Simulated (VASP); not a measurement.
Wanted: the native input for a VASP 6.6.1 run.

```
Task                   : relaxation of cell and atoms
Functional             : PBE
Potentials or basis    : VASP PAW PBE potentials, release 64 (Ge_d, Sb)
Cutoff                 : 600 eV
k mesh                 : 6 × 6 × 4
Occupations            : gaussian, width 0.1 eV
Spin                   : no spin polarisation
Dipole correction      : no
Further INCAR settings : ALGO = Normal; EDIFF = 1e-06; IBRION = 2; EDIFFG = -0.04; NSW = 90; ISIF = 3
```

The structure of Ge2Sb lies in POSCAR:

```
Ge2Sb
1.0
    3.7309549500      0.0000000000      0.0000000000
   -1.8654774700      3.2311017600      0.0000000000
    0.0000000000      0.0000000000      5.5562592400
Ge Sb
2 1
Direct
    0.0000000000      0.0000000000      0.6578728900
    0.0000000000      0.0000000000      0.3421271100
    0.0000000000      0.0000000000      0.0000000000
```

The cell was built from a structure type or drawn by symmetry, and may not be a known phase.

These files were run (other wordings do the same):

INCAR

```
SYSTEM = Ge2Sb
  PREC = Accurate
  ENCUT = 600
  EDIFF = 1E-6
  ISMEAR = 0
  SIGMA = 0.1
  LREAL = .False.
  LASPH = .True.
  NELM = 60
  ALGO = Normal
  ISIF = 3
  LWAVE = .False.
  LCHARG = .False.
  GGA = PE
  IBRION = 2
  NSW = 90
  EDIFFG = -0.04
```

KPOINTS

```
Automatic mesh
0
Gamma
  6 6 4
  0 0 0
```

Potentials or basis: VASP PAW PBE potentials, release 64 (Ge_d, Sb).

Run with:

```bash
$ cat potpaw_PBE.64/Ge_d/POTCAR potpaw_PBE.64/Sb/POTCAR > POTCAR
$ mpirun -np 1 vasp_std > vasp.out
```

It gave:

| Item | Value |
| --- | --- |
| Relaxed volume | 23.06 Å³/atom |
| Relaxed cell | a = 3.081 Å, b = 3.081 Å, c = 8.415 Å, α = 90.00°, β = 90.00°, γ = 120.00° |
| Space group after relaxing (to 0.1 Å) | P6/mmm (No. 191) |
| Pressure after relaxing | 0.1 GPa |
| Largest force after relaxing | 0.022 eV/Å |

Caveat: the highest band isn't always empty, so the run may have too few bands; a cell axis changed by over 15 % at a fixed basis, so the end point is rough.

It took 11 min on 1 thread of Intel Xeon 8259CL, on a shared host, peak memory 0.24 GiB.

Refining the calculation:

There is a warning in the output of the VASP run above:

```
Your highest band is occupied at some k-points! Unless you are
performing a calculation for an insulator or semiconductor, without
unoccupied bands, you have included TOO FEW BANDS!! Please increase
the parameter NBANDS in file INCAR to ensure that the highest band
is unoccupied at all k-points. It is always recommended to include
a few unoccupied bands to accelerate the convergence of
molecular-dynamics runs (even for insulators or semiconductors),
since the presence of unoccupied bands improves wavefunction
prediction and helps to suppress 'band-crossings'.
```

With 20 bands the highest one wasn't always empty. A run without an empty band can't tell whether further states should be occupied, and if they should, its results are off.

The run was repeated with this line in the INCAR, and nothing else changed:

```
NBANDS = 28
```

The warning no longer appears.

|  | first run | second run |
| --- | --- | --- |
| relaxed volume per atom (Å³) | 23.06 | 23.07 |
| relaxed length of the first cell vector (Å) | 3.081 | 3.082 |
| relaxed length of the third cell vector (Å) | 8.415 | 8.415 |

Here the values hardly move, which could only be known by checking.

Both runs used VASP 6.6.1, the later one in a build with local bug fixes. The second took 6.0 min on one core of an Intel Xeon 6975P-C, on a shared host.
